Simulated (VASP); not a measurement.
Sb: relaxation of the atoms with PBEsol

System: Sb, a slab with vacuum.

```xyz
5
Lattice="3.3338 0.0000 0.0000 0.0000 3.3338 0.0000 0.0000 0.0000 25.4295" Properties=species:S:1:pos:R:3 pbc="T T T"
Sb    0.0000    0.0000    8.2348
Sb    1.6669    1.6669   10.3181
Sb    0.0000    0.0000   12.7147
Sb    1.6669    1.6669   15.1114
Sb    0.0000    0.0000   17.1947
```

- Program: VASP 6.6.1
- Task: relaxation of the atoms
- Functional: PBEsol
- Potentials or basis: VASP PAW PBE potentials, release 64 (Sb)
- Cutoff: 520 eV
- k mesh: 11 × 11 × 1
- Occupations: fermi-dirac, width 0.1 eV
- Spin: no spin polarisation
- Dipole correction: yes
- Further INCAR settings: ALGO = Normal; EDIFF = 1e-06; IBRION = 2; EDIFFG = -0.01; NSW = 32

```json
{
 "Energy gained by relaxing": "0.3 meV/atom",
 "Ionic steps": "11",
 "Largest force after relaxing": "0.009 eV/Å"
}
```

Forces on the atoms (eV/Å):
```
Sb   0.000  0.000 -0.007
Sb   0.000  0.000  0.009
Sb   0.000  0.000  0.000
Sb   0.000  0.000 -0.009
Sb   0.000  0.000  0.007
```

Step by step:
```tsv
step	energy change (eV)	largest force (eV/Å)	pressure (GPa)
1	0.0000	0.0390	0.32
2	-0.0001	0.0345	0.31
3	-0.0004	0.0192	0.28
4	-0.0004	0.0399	0.23
5	-0.0005	0.0227	0.26
6	-0.0006	0.0219	0.27
7	-0.0009	0.0198	0.30
8	-0.0013	0.0156	0.35
9	-0.0012	0.0257	0.47
10	-0.0014	0.0125	0.40
11	-0.0015	0.0091	0.45
```

Final structure:
```
Sb
1.0
     3.33385    0.00000    0.00000
     0.00000    3.33385    0.00000
     0.00000    0.00000   25.42950
Sb
5
Direct
  0.00000 0.00000 0.32502
  0.50000 0.50000 0.40721
  0.00000 0.00000 0.50000
  0.50000 0.50000 0.59279
  0.00000 0.00000 0.67498
```

Levels at points of the mesh, in eV from the Fermi level:
| k point | band 7 | band 8 | band 9 | band 10 | band 11 | band 12 | band 13 | band 14 | band 15 | band 16 |
| --- | --- | --- | --- | --- | --- | --- | --- | --- | --- | --- |
| (0.00, 0.00, 0.00) | -2.16 | 0.22 | 0.22 | 0.25 | 0.71 | 0.71 | 2.25 | 2.25 | 2.37 | 3.72 |

It took 11 min on 1 thread of Intel(R) Xeon(R) Platinum 8488C (Sapphire Rapids), on a shared host, peak memory 0.44 GiB.

Caveat: the highest band isn't always empty, so the run may have too few bands; the PAW data sets were made with another functional, which shifts forces and pressure a little; spin-orbit coupling is left out, which moves the levels of the heavy elements.

A closer look at the VASP input:

There is a warning in the output of the VASP run above:

```
Your highest band is occupied at some k-points! Unless you are
performing a calculation for an insulator or semiconductor, without
unoccupied bands, you have included TOO FEW BANDS!! Please increase
the parameter NBANDS in file INCAR to ensure that the highest band
is unoccupied at all k-points. It is always recommended to include
a few unoccupied bands to accelerate the convergence of
molecular-dynamics runs (even for insulators or semiconductors),
since the presence of unoccupied bands improves wavefunction
prediction and helps to suppress 'band-crossings'.
```

With 16 bands the highest one wasn't always empty. A run without an empty band can't tell whether further states should be occupied, and if they should, its results are off.

So the calculation was run again with this line in the INCAR, and nothing else changed:

```
NBANDS = 23
```

The warning no longer appears.

|  | first run | second run |
| --- | --- | --- |
| pressure (GPa) | 0.45 | 0.26 |

Here the changes are small in absolute terms, which could only be known by checking.

Both runs used VASP 6.6.1, the later one in a build with local bug fixes. The second took 268 s on one core of an Intel Xeon Platinum 8375C, on a shared host.

The run was launched with:

```sh
cat potpaw_PBE.64/Sb/POTCAR > POTCAR
mpirun -np 1 vasp_std > vasp.out
```
